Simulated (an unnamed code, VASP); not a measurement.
One calculation of Mg9O8, two programs

```xyz
17
Lattice="0.0000 4.0260 4.0260 4.0260 0.0000 4.0260 4.0260 4.0260 0.0000" Properties=species:S:1:pos:R:3 pbc="T T T"
Mg   -0.0407   -0.0358   -0.0078
Mg    1.9378    1.9428   -0.0639
Mg    2.1014   -0.0995    1.9173
Mg    3.9873    2.0013    1.9811
Mg   -0.1047    2.1065    1.9177
Mg    1.9964    3.9920    1.9807
Mg    2.3385    2.3435    4.3624
Mg    3.9202    3.9254    4.1234
Mg    5.2287    5.2336    3.2269
O     1.9763    1.9811    1.7965
O     4.0685    4.0736    2.0648
O     4.0959    1.9718    3.9892
O     6.0015    3.8016    3.9968
O     1.9667    4.1008    3.9889
O     3.7967    6.0063    3.9969
O     4.0405    4.0454    6.0625
O     5.9944    5.9994    6.1203
```

Alike in both runs: functional PBE; k mesh 2 × 2 × 2; occupations gaussian, width 0.05 eV; no spin polarisation.

The unnamed code relaxed the structure, and its values are those at the end. VASP's run is a single point on that final structure, the one shown.

|  | VASP | unnamed code |
| --- | --- | --- |
| version | VASP 6.6.1 | unnamed code |
| potentials or method | VASP PAW PBE potentials, release 64 (Mg_sv, O), cutoff 520 eV | scalar-relativistic, plane waves, PAW |
| valence electrons in the cell | 138 | 138 |

|  | VASP | unnamed code | unnamed code less VASP |
| --- | --- | --- | --- |
| rms of the force components (eV/Å) | 0.014 | 0.004 | -0.0100 |

The k mesh is coarse, so the values compare programs but aren't converged. Noted on VASP's run: the cutoff is short for stress, so the pressure is rough.

Follow-up:

A setting needs another look in the VASP run above. ENCUT = 520 eV leaves little margin over the default cutoff (ENMAX) of the Mg_sv potential. An incomplete basis shows most in the stress, where it acts as a false pressure (Pulay stress), and so also in a relaxed cell. The usual choice for stresses is about 1.3 times the largest ENMAX.

So the calculation was run again with this line in the INCAR, all else as before:

```
ENCUT = 650
```

|  | first run | second run |
| --- | --- | --- |
| pressure (GPa) | 85.18 | 86.79 |
| largest force on an atom (eV/Å) | 0.043 | 0.044 |

With the change the pressure rises by 1.61 GPa. As far as this setting goes, the second run's values are the better ones. The other settings and the input cell are as before, and weren't tested.

Both runs used VASP 6.6.1, the later one in a build with local bug fixes that don't change this comparison.

The programs were launched with these commands:

- VASP: `mpirun -np 1 vasp_std > vasp.out`
- unnamed code: `dft run input.yaml --threads 1 --pin off --max-ram 3072MiB --backend cpu --events-out ev --progress --plain --runs-dir out`
